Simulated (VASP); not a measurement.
# Mg2WO4 (F-43m) in VASP: notebook

The runs below take Mg2WO4 through single point, relaxation of cell and atoms, with PBE.

All numbers are computed with VASP 6.6.1; they aren't measurements. Logs are shortened: lines on timing, memory, paths and dates and some standing lists are left out, and cuts for length are marked.

**1. The cell of the first run**

Symmetry: F-43m, No. 216, cubic system. The conventional cell has a = 7.994 Å, b = 7.994 Å, c = 7.994 Å, α = 90.00°, β = 90.00°, γ = 90.00°. Mg (site symmetry -43m) has 12 O at 3.30 Å and 4 Mg at 3.46 Å and 6 W at 4.00 Å within 4.3 Å. Mg (site symmetry -43m) has 12 O at 3.32 Å and 4 Mg at 3.46 Å and 4 W at 3.46 Å within 4.4 Å. W (site symmetry -43m) has 4 O at 1.79 Å within 2.4 Å. Within 2.4 Å of O (site symmetry 3m) lie 1 W at 1.79 Å.

**2. Single point, PBE**

INCAR reads:

```
SYSTEM = Mg2WO4
  PREC = Accurate
  ENCUT = 520
  EDIFF = 1E-6
  ISMEAR = 0
  SIGMA = 0.1
  LREAL = .FALSE.
  LASPH = .TRUE.
  NELM = 60
  ALGO = Normal
  ISIF = 2
  LWAVE = .FALSE.
  LCHARG = .FALSE.
  GGA = PE
  NBANDS = 30
```

KPOINTS reads:

```
Automatic mesh
0
G
  4 4 4
  0 0 0
```

POSCAR reads:

```
Mg2WO4
1.0
    0.0000000000      3.9967859649      3.9967859649
    3.9967859649      0.0000000000      3.9967859649
    3.9967859649      3.9967859649      0.0000000000
Mg W O
2 1 4
Direct
    0.0000000000      0.0000000000      0.0000000000
    0.7500000000      0.7500000000      0.7500000000
    0.5000000000      0.5000000000      0.5000000000
    0.3708633776      0.3708633776      0.3708633776
    0.3708633776      0.3708633776      0.8874098671
    0.3708633776      0.8874098671      0.3708633776
    0.8874098671      0.3708633776      0.3708633776
```

Potentials or basis: VASP PAW PBE potentials, release 64 (Mg, W_sv, O).

The run is started by

```
> cat potpaw_PBE.64/Mg/POTCAR potpaw_PBE.64/W_sv/POTCAR potpaw_PBE.64/O/POTCAR > POTCAR
> mpirun -np 1 vasp_std > vasp.out
```

OUTCAR:

```text
SYSTEM = Mg2WO4
   PREC = Accurate
   ENCUT = 520
   EDIFF = 1E-6
   ISMEAR = 0
   LREAL = .FALSE.
   LASPH = .TRUE.
   NELM = 60
   ISIF = 2
   GGA = PE

 ion  position               nearest neighbor table
   1  0.000  0.000  0.000-   2 3.46   2 3.46   2 3.46   2 3.46
   2  0.750  0.750  0.750-   3 3.46   3 3.46   3 3.46   1 3.46   3 3.46   1 3.46   1 3.46   1 3.46

   3  0.500  0.500  0.500-   5 1.79   6 1.79   7 1.79   4 1.79   2 3.46   2 3.46   2 3.46   2 3.46

   4  0.371  0.371  0.371-   3 1.79
   5  0.371  0.371  0.887-   3 1.79
   6  0.371  0.887  0.371-   3 1.79
   7  0.887  0.371  0.371-   3 1.79

  LATTYP: Found a face centered cubic cell.
 ALAT       =     7.9935719298

  Lattice vectors:

 A1 = (   0.0000000000,   3.9967859649,   3.9967859649)
 A2 = (   3.9967859649,   0.0000000000,   3.9967859649)
 A3 = (   3.9967859649,   3.9967859649,   0.0000000000)

Analysis of symmetry for initial positions (statically):
=====================================================================
 Subroutine PRICEL returns:
 Original cell was already a primitive cell.

 Routine SETGRP: Setting up the symmetry group for a
 face centered cubic supercell.

 Subroutine GETGRP returns: Found 24 space group operations
 (whereof 24 operations were pure point group operations)
 out of a pool of 48 trial point group operations.

The static configuration has the point symmetry T_d .

Analysis of symmetry for dynamics (positions and initial velocities):
=====================================================================
 Subroutine PRICEL returns:
 Original cell was already a primitive cell.

 Routine SETGRP: Setting up the symmetry group for a
 face centered cubic supercell.

 Subroutine GETGRP returns: Found 24 space group operations
 (whereof 24 operations were pure point group operations)
 out of a pool of 48 trial point group operations.

The dynamic configuration has the point symmetry T_d .

 Subroutine INISYM returns: Found 24 space group operations
 (whereof 24 operations are pure point group operations),
 and found     1 'primitive' translations

----------------------------------------------------------------------------------------

                                     Primitive cell

  volume of cell :     127.6917

  direct lattice vectors                    reciprocal lattice vectors
     0.000000000  3.996785965  3.996785965    -0.125100519  0.125100519  0.125100519
     3.996785965  0.000000000  3.996785965     0.125100519 -0.125100519  0.125100519
     3.996785965  3.996785965  0.000000000     0.125100519  0.125100519 -0.125100519

  length of vectors
     5.652308917  5.652308917  5.652308917     0.216680456  0.216680456  0.216680456

  position of ions in fractional coordinates (direct lattice)
     0.000000000  0.000000000  0.000000000
     0.750000000  0.750000000  0.750000000
     0.500000000  0.500000000  0.500000000
     0.370863378  0.370863378  0.370863378
     0.370863378  0.370863378  0.887409867
     0.370863378  0.887409867  0.370863378
     0.887409867  0.370863378  0.370863378

  ion indices of the primitive-cell ions
   primitive index   ion index
                 1           1
                 2           2
                 3           3
                 4           4
                 5           5
                 6           6
                 7           7

----------------------------------------------------------------------------------------

 KPOINTS: Automatic mesh

Automatic generation of k-mesh.
 Grid dimensions read from file:
 generate k-points for:    4    4    4

 Generating k-lattice:

  Cartesian coordinates                     Fractional coordinates (reciprocal lattice)
    -0.031275130  0.031275130  0.031275130     0.250000000  0.000000000  0.000000000
     0.031275130 -0.031275130  0.031275130     0.000000000  0.250000000  0.000000000
     0.031275130  0.031275130 -0.031275130     0.000000000  0.000000000  0.250000000

  Length of vectors
     0.054170114  0.054170114  0.054170114

  Shift w.r.t. Gamma in fractional coordinates (k-lattice)
     0.000000000  0.000000000  0.000000000

 Subroutine IBZKPT returns following result:
 ===========================================

 Found      8 irreducible k-points:

 Following reciprocal coordinates:
            Coordinates               Weight
  0.000000  0.000000  0.000000      1.000000
  0.250000  0.000000  0.000000      8.000000
  0.500000  0.000000  0.000000      4.000000
  0.250000  0.250000  0.000000      6.000000
  0.500000  0.250000  0.000000     24.000000
 -0.250000  0.250000  0.000000     12.000000
  0.500000  0.500000  0.000000      3.000000
 -0.250000  0.500000  0.250000      6.000000
   k-points           NKPTS =      8   k-points in BZ     NKDIM =      8   number of bands    NBANDS=     30
   number of dos      NEDOS =    301   number of ions     NIONS =      7
   total plane-waves  NPLWV =  74088
   dimension x,y,z NGX =    42 NGY =   42 NGZ =   42
   dimension x,y,z NGXF=    84 NGYF=   84 NGZF=   84
   ions per type =               2   1   4
   NGX,Y,Z   is equivalent  to a cutoff of  12.35, 12.35, 12.35 a.u.
   NGXF,Y,Z  is equivalent  to a cutoff of  24.71, 24.71, 24.71 a.u.
 SYSTEM =  Mg2WO4
   PREC   = accura    normal or accurate (medium, high low for compatibility)
   ISTART =      0    job   : 0-new  1-cont  2-samecut
   ICHARG =      2    charge: 1-file 2-atom 10-const
   ISPIN  =      1    spin polarized calculation?
   LNONCOLLINEAR =      F non collinear calculations
   LSORBIT =      F    spin-orbit coupling
   LASPH  =      T    aspherical Exc in radial PAW
   ENCUT  =  520.0 eV  38.22 Ry    6.18 a.u.  10.51 10.51 10.51*2*pi/ulx,y,z
   NELM   =     60;   NELMIN=  2; NELMDL= -5     # of ELM steps
   EDIFF  = 0.1E-05   stopping-criterion for ELM
   LREAL  =      F    real-space projection
   EDIFFG = 0.1E-04   stopping-criterion for IOM
   NSW    =      0    number of steps for IOM
   IBRION =     -1    ionic relax: 0-MD 1-quasi-New 2-CG
   NFREE  =      0    steps in history (QN), initial steepest desc. (CG)
   ISIF   =      2    stress and relaxation
   ISYM   =      2    0-nonsym 1-usesym 2-fastsym
   POTIM  = 0.5000    time-step for ionic-motion
   TEBEG  =    0.0;   TEEND  =   0.0 temperature during run
   PSTRESS=    0.0 pullay stress
   NELECT =      42.0000    total number of electrons
   NUPDOWN=      -1.0000    fix difference up-down
   EMIN   =  10.00;   EMAX   =-10.00  energy-range for DOS
   EFERMI =   0.00;   METHOD = LEGACY
   ISMEAR =     0;   SIGMA  =   0.10  broadening in eV -4-tet -1-fermi 0-gaus
   EFERMI_NEDOS =   21; number of points for ismear=-14 and -15
   IALGO  =     38    algorithm
   IMIX   =      4    mixing-type and parameters
     AMIX     =   0.40;   BMIX     =  1.00
     AMIX_MAG =   1.60;   BMIX_MAG =  1.00
  volume/ion in A,a.u.               =      18.24       123.10
  Fermi-wavevector in a.u.,A,eV,Ry     =   1.130066  2.135515 17.375300  1.277049
  Thomas-Fermi vector in A             =   2.266761
   LORBIT       =      0    0 simple, 1 ext, 2 COOP (PROOUT), +10 PAW based schemes
   GGA     = PE    functional components
   LHFCALC =     F    Hartree Fock is set to
   AEXX    =    0.0000 exact exchange contribution
   IVDW    =     0    specifies the selected vdW correction
   LEPSILON=     F    determine dielectric tensor
   LRPA    =     F    only Hartree local field effects (RPA)
 non-spin polarized calculation
 Gauss-broadening in eV      SIGMA  =   0.10
  energy-cutoff  :      520.00
  volume of cell :      127.69
 maximum number of plane-waves:      3479
   NGX = 21   NGY = 21   NGZ = 21

 number of electron      41.9999999 magnetization

 Free energy of the ion-electron system (eV)
  ---------------------------------------------------
  ext. energy  EPLUGINS =         0.00000000
  ---------------------------------------------------
  free energy    TOTEN  =       -43.16741928 eV

  energy without entropy =      -43.15974493  energy(sigma->0) =      -43.16358211

 E-fermi :   1.8779     XC(G=0):  -8.7531

 val. band max:        1.7685968317   @ k =   0.5000   0.0000   0.0000
 cond. band min:       1.9145942698   @ k =  -0.2500   0.5000   0.2500
 fundamental gap:      0.1459974381
 Fermi energy:         1.8778931577

 k-point     1 :       0.0000    0.0000    0.0000
  band No.  band energies     occupation
      1     -72.5516      2.00000
      2     -37.0655      2.00000
      3     -37.0655      2.00000
      4     -37.0655      2.00000
      5     -16.2700      2.00000
      6     -15.3023      2.00000
[... 22 lines left out ...]
     29       6.9529      0.00000
     30       6.9529      0.00000

 k-point     2 :       0.2500    0.0000    0.0000
  band No.  band energies     occupation
      1     -72.5516      2.00000
      2     -37.0657      2.00000
      3     -37.0656      2.00000
      4     -37.0656      2.00000
      5     -16.1832      2.00000
      6     -15.3923      2.00000
[... 22 lines left out ...]
     29       6.8664      0.00000
     30       7.0925      0.00000

 k-point     3 :       0.5000    0.0000    0.0000
  band No.  band energies     occupation
      1     -72.5516      2.00000
      2     -37.0658      2.00000
      3     -37.0656      2.00000
      4     -37.0656      2.00000
      5     -16.0698      2.00000
      6     -15.5091      2.00000
[... 22 lines left out ...]
     29       6.8203      0.00000
     30       7.8978      0.00000

 k-point     4 :       0.2500    0.2500    0.0000
  band No.  band energies     occupation
      1     -72.5516      2.00000
      2     -37.0657      2.00000
      3     -37.0656      2.00000
      4     -37.0656      2.00000
      5     -16.1496      2.00000
      6     -15.4286      2.00000
[... 22 lines left out ...]
     29       6.6571      0.00000
     30       7.1352      0.00000

 k-point     5 :       0.5000    0.2500    0.0000
  band No.  band energies     occupation
      1     -72.5516      2.00000
      2     -37.0658      2.00000
      3     -37.0656      2.00000
      4     -37.0656      2.00000
      5     -16.0197      2.00000
      6     -15.5619      2.00000
[... 22 lines left out ...]
     29       6.7595      0.00000
     30       7.7673      0.00000

 k-point     6 :      -0.2500    0.2500    0.0000
  band No.  band energies     occupation
      1     -72.5516      2.00000
      2     -37.0658      2.00000
      3     -37.0656      2.00000
      4     -37.0656      2.00000
      5     -16.0700      2.00000
      6     -15.5101      2.00000
[... 22 lines left out ...]
     29       6.9819      0.00000
     30       8.1760      0.00000

 k-point     7 :       0.5000    0.5000    0.0000
  band No.  band energies     occupation
      1     -72.5516      2.00000
      2     -37.0659      2.00000
      3     -37.0656      2.00000
      4     -37.0656      2.00000
      5     -15.9546      2.00000
      6     -15.6289      2.00000
[... 22 lines left out ...]
     29       6.6597      0.00000
     30       6.6597      0.00000

 k-point     8 :      -0.2500    0.5000    0.2500
  band No.  band energies     occupation
      1     -72.5516      2.00000
      2     -37.0658      2.00000
      3     -37.0657      2.00000
      4     -37.0656      2.00000
      5     -15.9543      2.00000
      6     -15.6289      2.00000
[... 22 lines left out ...]
     29       7.0626      0.00000
     30       7.6900      0.00000

------------------------ aborting loop because EDIFF is reached ----------------------------------------

  FORCE on cell =-STRESS in cart. coord.  units (eV):
  Direction    XX          YY          ZZ          XY          YZ          ZX
  --------------------------------------------------------------------------------------
  -------------------------------------------------------------------------------------
  Total        1.1469858      1.1469858      1.1469858     -0.0000000      0.0000000     -0.0000000
  in kB       14.3914959     14.3914959     14.3914959     -0.0000000      0.0000000     -0.0000000
  external PRESSURE =      14.3914959 kB  Pullay stress =       0.0000000 kB

 VOLUME and BASIS-vectors are now :
 -----------------------------------------------------------------------------
  energy-cutoff  :      520.00
  volume of cell :      127.69
      direct lattice vectors                 reciprocal lattice vectors
     0.000000000  3.996785965  3.996785965    -0.125100519  0.125100519  0.125100519
     3.996785965  0.000000000  3.996785965     0.125100519 -0.125100519  0.125100519
     3.996785965  3.996785965  0.000000000     0.125100519  0.125100519 -0.125100519

 POSITION                                       TOTAL-FORCE (eV/Angst)
 -----------------------------------------------------------------------------------
      0.00000      0.00000      0.00000         0.000000      0.000000      0.000000
      5.99518      5.99518      5.99518         0.000000      0.000000      0.000000
      3.99679      3.99679      3.99679         0.000000      0.000000      0.000000
      2.96452      2.96452      2.96452        -0.248920     -0.248920     -0.248920
      5.02905      5.02905      2.96452         0.248920      0.248920     -0.248920
      5.02905      2.96452      5.02905         0.248920     -0.248920      0.248920
      2.96452      5.02905      5.02905        -0.248920      0.248920      0.248920
 -----------------------------------------------------------------------------------
    total drift:                                0.000001      0.000001      0.000001

  FREE ENERGIE OF THE ION-ELECTRON SYSTEM (eV)
  ---------------------------------------------------
  free  energy   TOTEN  =       -43.1674192837 eV

  energy  without entropy=      -43.1597449310  energy(sigma->0) =      -43.16358211
```

Wall time 40 s (1 thread of AMD EPYC 7R13 (Zen 3), shared host); peak memory 0.23 GiB.

Results:

| Quantity | Value |
| --- | --- |
| Free energy | -43.1674 eV |
| Pressure | 1.4 GPa |
| Largest force | 0.431 eV/Å |
| Band gap on the k mesh | zero (band 21 reaches 1.91 eV, above the bottom of band 22 at 1.77 eV) |

Forces in eV/Å, atoms in the order of the input:
```
Mg   0.000  0.000  0.000
Mg   0.000  0.000  0.000
W    0.000  0.000  0.000
O   -0.249 -0.249 -0.249
O    0.249  0.249 -0.249
O    0.249 -0.249  0.249
O   -0.249  0.249  0.249
```

Caveat: spin-orbit coupling is left out, which moves the levels of the heavy elements.

(Continued in part 2 of 2.)

The «fundamental gap» in VASP's log is the distance between the sampled levels on either side of the Fermi energy, which even a metal has on a finite mesh.
